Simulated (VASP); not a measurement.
# How smearing and precision settings change a VASP run on LaS, part 2 of 4

Aim: find what the smearing and precision settings change for LaS, and what they cost. The series runs use LDA. The start is a cell from a database of measured crystal structures.

VASP 6.6.1; LDA; plane waves and PAW (La, S).

Still holding for the runs below: This run has no spin polarisation. Its electron count is odd, so without a moment it is a metal by construction. The k-mesh is coarse for a metal.

So far. Step 5 (Smearing: ISMEAR = -1, SIGMA = 0.2): Against the run before the energy at zero width moves by +4.10 meV an atom and the pressure by +0.27 GPa, after 12 cycles in 3.2 s. The entropy term T·S comes to 62.56 meV an atom in size.

## 6. Smearing: ISMEAR = -1, SIGMA = 0.5

The input, INCAR:

```
SYSTEM = LaS
PREC = Accurate
ENCUT = 400
EDIFF = 1E-06
NELM = 100
ISMEAR = -1
SIGMA = 0.5
LREAL = .FALSE.
ALGO = Normal
GGA = CA
NBANDS = 14
LASPH = .TRUE.
LORBIT = 11
LWAVE = .FALSE.
LCHARG = .FALSE.
KPAR = 2
ISIF = 2
```

The input, POSCAR:

```
LaS
1.0
    0.0000000000      2.9270000000      2.9270000000
    2.9270000000      0.0000000000      2.9270000000
    2.9270000000      2.9270000000      0.0000000000
La S
1 1
Direct
    0.0000000000      0.0000000000      0.0000000000
    0.5000000000      0.5000000000      0.5000000000
```

The input, KPOINTS:

```
Automatic mesh
0
Gamma
6 6 6
0 0 0
```

The projector-augmented-wave data sets are La and S (PBE family, release 64).

The run is started by

```bash
> mpirun -np 2 vasp_std
```

The log of the run:

```text
[... set-up lines as in an earlier step ...]
 entering main loop
       N       E                     dE             d eps       ncg     rms          rms(c)
DAV:   1     0.128438330798E+03    0.12844E+03   -0.51582E+03   448   0.127E+03
DAV:   2    -0.930945185329E+00   -0.12937E+03   -0.12284E+03   576   0.224E+02
DAV:   3    -0.147012041047E+02   -0.13770E+02   -0.12984E+02   656   0.102E+02
[... 14 lines left out ...]
DAV:  18    -0.152815163591E+02   -0.15699E-05   -0.15746E-05   386   0.198E-03    0.286E-04
DAV:  19    -0.152815174924E+02   -0.11333E-05   -0.11259E-05   386   0.135E-03    0.167E-04
DAV:  20    -0.152815182151E+02   -0.72276E-06   -0.72322E-06   368   0.143E-03
 -----------------------------------------------------------------------------
|                                                                             |
|           W    W    AA    RRRRR   N    N  II  N    N   GGGG   !!!           |
|           W    W   A  A   R    R  NN   N  II  NN   N  G    G  !!!           |
|           W    W  A    A  R    R  N N  N  II  N N  N  G       !!!           |
|           W WW W  AAAAAA  RRRRR   N  N N  II  N  N N  G  GGG   !            |
|           WW  WW  A    A  R   R   N   NN  II  N   NN  G    G                |
|           W    W  A    A  R    R  N    N  II  N    N   GGGG   !!!           |
|                                                                             |
|     Your highest band is occupied at some k-points! Unless you are          |
|     performing a calculation for an insulator or semiconductor, without     |
|     unoccupied bands, you have included TOO FEW BANDS!! Please increase     |
|     the parameter NBANDS in file INCAR to ensure that the highest band      |
|     is unoccupied at all k-points. It is always recommended to include      |
|     a few unoccupied bands to accelerate the convergence of                 |
|     molecular-dynamics runs (even for insulators or semiconductors),        |
|     since the presence of unoccupied bands improves wavefunction            |
|     prediction and helps to suppress 'band-crossings'.                      |
|                                                                             |
 -----------------------------------------------------------------------------

   1 F= -.15281518E+02 E0= -.14826243E+02  d E =-.910550E+00
```

Elapsed: 4.6 s, on 2 MPI ranks of Intel Xeon 6975P-C (Granite Rapids), shared host; peak memory 0.27 GiB; 8.3 s of CPU time.

Parts of OUTCAR (step 6):

```text
   NELECT =      17.0000    total number of electrons

 E-fermi :   8.4201

 k-point     1 :       0.0000    0.0000    0.0000
  band No.  band energies     occupation
    ...
      7       5.4566      1.99468
      8       5.4566      1.99468
      9       8.8544      0.59109
     10       8.8544      0.59109
     11       8.8544      0.59109
     12       9.8740      0.10353
     13       9.8740      0.10353
     14      10.1285      0.06354

  Total       -0.4653213     -0.4653213     -0.4653213      0.0000000     -0.0000000      0.0000000
  in kB      -14.8650156    -14.8650156    -14.8650156      0.0000000     -0.0000000      0.0000000
  external PRESSURE =     -14.8650156 kB  Pullay stress =       0.0000000 kB

 POSITION                                       TOTAL-FORCE (eV/Angst)
 -----------------------------------------------------------------------------------
      0.00000      0.00000      0.00000         0.000000      0.000000      0.000000
      2.92700      2.92700      2.92700        -0.000000     -0.000000     -0.000000
 -----------------------------------------------------------------------------------
    total drift:                                0.000000      0.000000      0.000000

  FREE ENERGIE OF THE ION-ELECTRON SYSTEM (eV)
  ---------------------------------------------------
  free  energy   TOTEN  =       -15.2815182151 eV

  energy  without entropy=      -14.3709683663  energy(sigma->0) =      -14.82624329

[... 8 parts as in an earlier step ...]

[... 9 further parts left out ...]
```

The run converged; its settings lie outside those of the reference runs, so its numbers are set aside.

So wide a smearing puts electrons into the highest band computed.

Side by side:

```tsv
quantity	this run	sound run	difference
SCF cycles	20	13	7
free energy (TOTEN) (eV)	-15.282	-14.849	-0.433
energy at zero smearing (eV)	-14.826	-14.848	0.0219
Fermi energy (eV)	8.4201	8.7638	-0.344
pressure (GPa)	-1.4865	-3.7639	2.28
```

One result that differs is the pressure, -1.49 GPa against -3.76 GPa.

## 7. Smearing: ISMEAR = 1, SIGMA = 0.01

INCAR: that of step 6 with these lines changed.

```diff
@@ -5,4 +5,4 @@
 NELM = 100
-ISMEAR = -1
-SIGMA = 0.5
+ISMEAR = 1
+SIGMA = 0.01
 LREAL = .FALSE.
```

POSCAR is that of step 6.

KPOINTS is that of step 6.

The run is started by

```bash
> mpirun -np 2 vasp_std
```

The log of the run:

```text
[... set-up lines as in an earlier step ...]
 entering main loop
       N       E                     dE             d eps       ncg     rms          rms(c)
DAV:   1     0.129625899354E+03    0.12963E+03   -0.51582E+03   448   0.127E+03
DAV:   2     0.150299041929E+00   -0.12948E+03   -0.12332E+03   576   0.223E+02
DAV:   3    -0.141341855134E+02   -0.14284E+02   -0.13564E+02   656   0.103E+02
DAV:   4    -0.150046453825E+02   -0.87046E+00   -0.84650E+00   818   0.181E+01
[...]
DAV:  10    -0.148478531883E+02    0.57468E-04   -0.53886E-04   658   0.136E-01    0.185E-02
DAV:  11    -0.148478583647E+02   -0.51764E-05   -0.10877E-04   806   0.109E-01    0.255E-02
DAV:  12    -0.148478579281E+02    0.43659E-06   -0.42636E-06   680   0.179E-02
   1 F= -.14847858E+02 E0= -.14847841E+02  d E =-.513157E-04
```

Run time: 3.2 s. Hardware: 2 MPI ranks; peak memory 0.27 GiB.

From OUTCAR (step 7):

```text
  Total       -1.1832786     -1.1832786     -1.1832786      0.0000000      0.0000000     -0.0000000
  in kB      -37.8006653    -37.8006653    -37.8006653      0.0000000      0.0000000     -0.0000000
  external PRESSURE =     -37.8006653 kB  Pullay stress =       0.0000000 kB

  FREE ENERGIE OF THE ION-ELECTRON SYSTEM (eV)
  ---------------------------------------------------
  free  energy   TOTEN  =       -14.8478579281 eV

  energy  without entropy=      -14.8478066125  energy(sigma->0) =      -14.84784082

[... 3 parts as in an earlier step ...]

[... 1 further part left out ...]
[key lines of the parts left out:]
E-fermi :   8.7649
```

Against the first of the series the energy at zero width moves by +0.13 meV an atom and the pressure by -0.02 GPa, after 12 cycles in 3.2 s. The entropy term T·S comes to 0.03 meV an atom in size.

## 8. Smearing: ISMEAR = 1, SIGMA = 0.05

INCAR: that of step 7 with these lines changed.

```diff
@@ -6,3 +6,3 @@
 ISMEAR = 1
-SIGMA = 0.01
+SIGMA = 0.05
 LREAL = .FALSE.
```

POSCAR is that of step 7.

KPOINTS is that of step 7.

The run is started by

```bash
> mpirun -np 2 vasp_std
```

The log of the run:

```text
[... set-up lines as in an earlier step ...]
 entering main loop
       N       E                     dE             d eps       ncg     rms          rms(c)
DAV:   1     0.129625753659E+03    0.12963E+03   -0.51582E+03   448   0.127E+03
DAV:   2     0.147938858661E+00   -0.12948E+03   -0.12331E+03   576   0.223E+02
DAV:   3    -0.141353366678E+02   -0.14283E+02   -0.13675E+02   656   0.103E+02
DAV:   4    -0.150051065849E+02   -0.86977E+00   -0.84746E+00   818   0.181E+01
[...]
DAV:  11    -0.148486453029E+02   -0.19619E-06   -0.67727E-05   770   0.763E-02    0.172E-02
DAV:  12    -0.148486440265E+02    0.12764E-05   -0.83010E-06   738   0.281E-02    0.453E-03
DAV:  13    -0.148486440393E+02   -0.12762E-07   -0.56136E-07   452   0.549E-03
   1 F= -.14848644E+02 E0= -.14848255E+02  d E =-.116716E-02
```

It took 3.4 s on 2 MPI ranks; peak memory 0.27 GiB.

From OUTCAR (step 8):

```text
  Total       -1.1777015     -1.1777015     -1.1777015     -0.0000000      0.0000000     -0.0000000
  in kB      -37.6224998    -37.6224998    -37.6224998     -0.0000000      0.0000000     -0.0000000
  external PRESSURE =     -37.6224998 kB  Pullay stress =       0.0000000 kB

  FREE ENERGIE OF THE ION-ELECTRON SYSTEM (eV)
  ---------------------------------------------------
  free  energy   TOTEN  =       -14.8486440393 eV

  energy  without entropy=      -14.8474768769  energy(sigma->0) =      -14.84825499

[... 3 parts as in an earlier step ...]

[... 1 further part left out ...]
[key lines of the parts left out:]
E-fermi :   8.7634
```

Against the run before the energy at zero width moves by -0.21 meV an atom and the pressure by +0.02 GPa, after 13 cycles in 3.4 s. The entropy term T·S comes to 0.58 meV an atom in size.

## 9. Smearing: ISMEAR = 1, SIGMA = 0.1

INCAR: that of step 8 with these lines changed.

```diff
@@ -6,3 +6,3 @@
 ISMEAR = 1
-SIGMA = 0.05
+SIGMA = 0.1
 LREAL = .FALSE.
```

POSCAR is that of step 8.

KPOINTS is that of step 8.

The run is started by

```bash
> mpirun -np 2 vasp_std
```

The log of the run:

```text
[... set-up lines as in an earlier step ...]
 entering main loop
       N       E                     dE             d eps       ncg     rms          rms(c)
DAV:   1     0.129625152947E+03    0.12963E+03   -0.51582E+03   448   0.127E+03
DAV:   2     0.143702357550E+00   -0.12948E+03   -0.12330E+03   576   0.223E+02
DAV:   3    -0.141358780884E+02   -0.14280E+02   -0.13736E+02   656   0.103E+02
DAV:   4    -0.150058959461E+02   -0.87002E+00   -0.84863E+00   818   0.181E+01
[...]
DAV:  11    -0.148497885769E+02   -0.20895E-06   -0.67755E-05   798   0.750E-02    0.180E-02
DAV:  12    -0.148497875274E+02    0.10495E-05   -0.65032E-06   742   0.246E-02    0.514E-03
DAV:  13    -0.148497874892E+02    0.38188E-07   -0.60729E-07   458   0.635E-03
   1 F= -.14849787E+02 E0= -.14849089E+02  d E =-.209453E-02
```

Elapsed: 3.4 s, on 2 MPI ranks; peak memory 0.27 GiB.

From OUTCAR (step 9):

```text
  Total       -1.1788264     -1.1788264     -1.1788264      0.0000000      0.0000000      0.0000000
  in kB      -37.6584358    -37.6584358    -37.6584358      0.0000000      0.0000000      0.0000000
  external PRESSURE =     -37.6584358 kB  Pullay stress =       0.0000000 kB

 POSITION                                       TOTAL-FORCE (eV/Angst)
 -----------------------------------------------------------------------------------
      0.00000      0.00000      0.00000         0.000000     -0.000000      0.000000
      2.92700      2.92700      2.92700        -0.000000      0.000000     -0.000000
 -----------------------------------------------------------------------------------
    total drift:                                0.000000      0.000000      0.000000

  FREE ENERGIE OF THE ION-ELECTRON SYSTEM (eV)
  ---------------------------------------------------
  free  energy   TOTEN  =       -14.8497874892 eV

  energy  without entropy=      -14.8476929628  energy(sigma->0) =      -14.84908931

[... 2 parts as in an earlier step ...]

[... 1 further part left out ...]
[key lines of the parts left out:]
E-fermi :   8.7599
```

Against the run before the energy at zero width moves by -0.42 meV an atom while the pressure stays within 0.01 GPa, after 13 cycles in 3.4 s. The entropy term T·S comes to 1.05 meV an atom in size.

## 10. Smearing: ISMEAR = 1, SIGMA = 0.2

INCAR: that of step 9 with these lines changed.

```diff
@@ -6,3 +6,3 @@
 ISMEAR = 1
-SIGMA = 0.1
+SIGMA = 0.2
 LREAL = .FALSE.
```

POSCAR is that of step 9.

KPOINTS is that of step 9.

The run is started by

```bash
> mpirun -np 2 vasp_std
```

The log of the run:

```text
[... set-up lines as in an earlier step ...]
 entering main loop
       N       E                     dE             d eps       ncg     rms          rms(c)
DAV:   1     0.129625411259E+03    0.12963E+03   -0.51582E+03   448   0.127E+03
DAV:   2     0.138389564771E+00   -0.12949E+03   -0.12325E+03   576   0.223E+02
DAV:   3    -0.141383895004E+02   -0.14277E+02   -0.13800E+02   656   0.103E+02
DAV:   4    -0.150076091968E+02   -0.86922E+00   -0.82792E+00   818   0.181E+01
[...]
DAV:  11    -0.148515798722E+02    0.33684E-06   -0.76366E-05   770   0.809E-02    0.167E-02
DAV:  12    -0.148515784404E+02    0.14318E-05   -0.10254E-05   758   0.308E-02    0.420E-03
DAV:  13    -0.148515784832E+02   -0.42827E-07   -0.43955E-07   434   0.471E-03
   1 F= -.14851578E+02 E0= -.14850830E+02  d E =-.224471E-02
```

Elapsed: 3.4 s, on 2 MPI ranks; peak memory 0.27 GiB.

OUTCAR, selected parts (step 10):

```text
  Total       -1.1830783     -1.1830783     -1.1830783      0.0000000      0.0000000      0.0000000
  in kB      -37.7942669    -37.7942669    -37.7942669      0.0000000      0.0000000      0.0000000
  external PRESSURE =     -37.7942669 kB  Pullay stress =       0.0000000 kB

  FREE ENERGIE OF THE ION-ELECTRON SYSTEM (eV)
  ---------------------------------------------------
  free  energy   TOTEN  =       -14.8515784832 eV

  energy  without entropy=      -14.8493337746  energy(sigma->0) =      -14.85083025

[... 3 parts as in an earlier step ...]

[... 1 further part left out ...]
[key lines of the parts left out:]
E-fermi :   8.7498
```

Against the run before the energy at zero width moves by -0.87 meV an atom and the pressure by -0.01 GPa, after 13 cycles in 3.4 s. The entropy term T·S comes to 1.12 meV an atom in size.

## 11. Smearing: ISMEAR = 1, SIGMA = 0.5

INCAR: that of step 10 with these lines changed.

```diff
@@ -6,3 +6,3 @@
 ISMEAR = 1
-SIGMA = 0.2
+SIGMA = 0.5
 LREAL = .FALSE.
```

POSCAR is that of step 10.

KPOINTS is that of step 10.

The run is started by

```bash
> mpirun -np 2 vasp_std
```

The log of the run:

```text
[... set-up lines as in an earlier step ...]
 entering main loop
       N       E                     dE             d eps       ncg     rms          rms(c)
DAV:   1     0.129638636068E+03    0.12964E+03   -0.51582E+03   448   0.127E+03
DAV:   2     0.143643577136E+00   -0.12949E+03   -0.12331E+03   576   0.223E+02
DAV:   3    -0.141216926321E+02   -0.14265E+02   -0.13728E+02   656   0.103E+02
DAV:   4    -0.149964779455E+02   -0.87479E+00   -0.87214E+00   818   0.183E+01
[...]
DAV:  11    -0.148406206306E+02    0.17345E-05   -0.78650E-05   810   0.846E-02    0.150E-02
DAV:  12    -0.148406193925E+02    0.12381E-05   -0.11168E-05   774   0.321E-02    0.291E-03
DAV:  13    -0.148406194304E+02   -0.37902E-07   -0.26609E-07   452   0.510E-03
   1 F= -.14840619E+02 E0= -.14850893E+02  d E =0.308220E-01
```

Run time: 3.4 s. Hardware: 2 MPI ranks; peak memory 0.27 GiB; 5.9 s of CPU time.

OUTCAR, selected parts (step 11):

```text
  Total       -1.2159915     -1.2159915     -1.2159915      0.0000000      0.0000000     -0.0000000
  in kB      -38.8456999    -38.8456999    -38.8456999      0.0000000      0.0000000     -0.0000000
  external PRESSURE =     -38.8456999 kB  Pullay stress =       0.0000000 kB

 POSITION                                       TOTAL-FORCE (eV/Angst)
 -----------------------------------------------------------------------------------
      0.00000      0.00000      0.00000        -0.000000      0.000000     -0.000000
      2.92700      2.92700      2.92700         0.000000     -0.000000      0.000000
 -----------------------------------------------------------------------------------
    total drift:                                0.000000      0.000000      0.000000

  FREE ENERGIE OF THE ION-ELECTRON SYSTEM (eV)
  ---------------------------------------------------
  free  energy   TOTEN  =       -14.8406194304 eV

  energy  without entropy=      -14.8714414086  energy(sigma->0) =      -14.85089342

[... 2 parts as in an earlier step ...]

[... 1 further part left out ...]
[key lines of the parts left out:]
E-fermi :   8.6932
```

Against the run before the energy at zero width moves by -0.03 meV an atom and the pressure by -0.11 GPa, after 13 cycles in 3.4 s. The entropy term T·S comes to 15.41 meV an atom in size.

## 12. Smearing: ISMEAR = -5

INCAR: that of step 11 with these lines changed.

```diff
@@ -5,4 +5,4 @@
 NELM = 100
-ISMEAR = 1
-SIGMA = 0.5
+ISMEAR = -5
+SIGMA = 0.05
 LREAL = .FALSE.
```

POSCAR is that of step 11.

KPOINTS is that of step 11.

The run is started by

```bash
> mpirun -np 2 vasp_std
```

The log of the run:

```text
[... set-up lines as in an earlier step ...]
 entering main loop
       N       E                     dE             d eps       ncg     rms          rms(c)
DAV:   1     0.129616651832E+03    0.12962E+03   -0.51582E+03   448   0.127E+03
DAV:   2     0.127993591283E+00   -0.12949E+03   -0.12336E+03   576   0.223E+02
DAV:   3    -0.141781906578E+02   -0.14306E+02   -0.13874E+02   656   0.103E+02
DAV:   4    -0.149985951266E+02   -0.82040E+00   -0.77154E+00   818   0.179E+01
[...]
DAV:  10    -0.148437521725E+02    0.38729E-04   -0.37763E-04   752   0.137E-01    0.231E-02
DAV:  11    -0.148437551699E+02   -0.29974E-05   -0.60173E-05   790   0.699E-02    0.178E-02
DAV:  12    -0.148437548768E+02    0.29306E-06   -0.42640E-06   686   0.201E-02
   1 F= -.14843755E+02 E0= -.14843755E+02  d E =0.000000E+00
 -----------------------------------------------------------------------------
|                                                                             |
|           W    W    AA    RRRRR   N    N  II  N    N   GGGG   !!!           |
|           W    W   A  A   R    R  NN   N  II  NN   N  G    G  !!!           |
|           W    W  A    A  R    R  N N  N  II  N N  N  G       !!!           |
|           W WW W  AAAAAA  RRRRR   N  N N  II  N  N N  G  GGG   !            |
|           WW  WW  A    A  R   R   N   NN  II  N   NN  G    G                |
|           W    W  A    A  R    R  N    N  II  N    N   GGGG   !!!           |
|                                                                             |
|     Tetrahedron method does not include variations of the Fermi             |
|     occupations, so forces and stress will be inaccurate. We suggest        |
|     using a different smearing scheme ISMEAR = 1 or 2 for metals in         |
|     relaxations.                                                            |
|                                                                             |
 -----------------------------------------------------------------------------
```

Run time: 3.2 s. Hardware: 2 MPI ranks; peak memory 0.27 GiB.

From OUTCAR (step 12):

```text
  Total       -1.1756502     -1.1756502     -1.1756502      0.0000000     -0.0000000      0.0000000
  in kB      -37.5569691    -37.5569691    -37.5569691      0.0000000     -0.0000000      0.0000000
  external PRESSURE =     -37.5569691 kB  Pullay stress =       0.0000000 kB

  FREE ENERGIE OF THE ION-ELECTRON SYSTEM (eV)
  ---------------------------------------------------
  free  energy   TOTEN  =       -14.8437548768 eV

  energy  without entropy=      -14.8437548768  energy(sigma->0) =      -14.84375488

[... 3 parts as in an earlier step ...]

[... 1 further part left out ...]
[key lines of the parts left out:]
E-fermi :   8.6487
```

With tetrahedra the forces and stress of a metal are not exact derivatives of the energy.

Against the first of the series the energy at zero width moves by +2.17 meV an atom and the pressure by +0.01 GPa, after 12 cycles in 3.2 s.

## Rerun: too few bands

The log of the single point in step 6 has this warning:

```text
|     Your highest band is occupied at some k-points! Unless you are          |
|     performing a calculation for an insulator or semiconductor, without     |
|     unoccupied bands, you have included TOO FEW BANDS!! Please increase     |
|     the parameter NBANDS in file INCAR to ensure that the highest band      |
|     is unoccupied at all k-points. It is always recommended to include      |
|     a few unoccupied bands to accelerate the convergence of                 |
|     molecular-dynamics runs (even for insulators or semiconductors),        |
|     since the presence of unoccupied bands improves wavefunction            |
|     prediction and helps to suppress 'band-crossings'.                      |
```

With 14 bands, the top one holds electrons at some k points. With no empty band above it, the run can't tell whether further states should hold some too. If they should, the Fermi level and all that follows from it are off.

The rerun has more bands. Changes to INCAR:

```diff
-NBANDS = 14
+NBANDS = 32
```

Started by `mpirun -np 2 vasp_std`, it ends with:

```text
DAV:  10    -0.152911219524E+02   -0.34907E-05   -0.55858E-05  1544   0.298E-02    0.895E-02
DAV:  11    -0.152911277790E+02   -0.58266E-05   -0.21994E-05  1752   0.195E-02    0.315E-02
DAV:  12    -0.152911276131E+02    0.16588E-06   -0.93251E-07  1096   0.438E-03
   1 F= -.15291128E+02 E0= -.14813616E+02  d E =-.955022E+00
```

The runs of the test:

| run | bands | energy (eV) | Fermi energy (eV) | pressure (GPa) | wall time |
| --- | --- | --- | --- | --- | --- |
| first run | 14 | -14.8262 | 8.420 | -1.49 | 4.6 s |
| the same again | 14 | -14.8262 | 8.420 | -1.49 | 4.7 s |
| test | 24 | -14.8136 | 8.412 | -1.28 | 4.7 s |
| rerun | 32 | -14.8136 | 8.412 | -1.28 | 5.2 s |

The last step of the series changes these results by at most 0.0001 eV and 0.01 GPa, which is about how well the rerun is converged in this setting. The warning on the bands is gone from the rerun's log. The first run was on 2 MPI ranks of Intel Xeon 6975P-C (Granite Rapids), shared host. The new runs used another build of VASP 6.6.1, on 2 MPI ranks of AMD EPYC (Zen 4) in a virtual machine, shared host.

The energy goes from -14.8262 to -14.8136 eV. These values supersede the first ones. Other numbers and conclusions above still rest on the first settings, and may be off too.

(Part 2 of 4 ends here.)

[Lines on the potential files, build, host, timing and source positions are cut from VASP's logs without a mark.]

[Logs are printed without paths, hosts, clocks, repeated set-up lines and the standing remarks that a program may print on its own settings, such as how far it seeks lower states.]

[Hosts, paths, dates, database ids (printed as entryN), source tags and the programs' standing remarks are cut or masked in the printed files.]

[In band tables of VASP the shares of atoms and orbitals are scaled to a sum of 1 inside the atoms' spheres.]
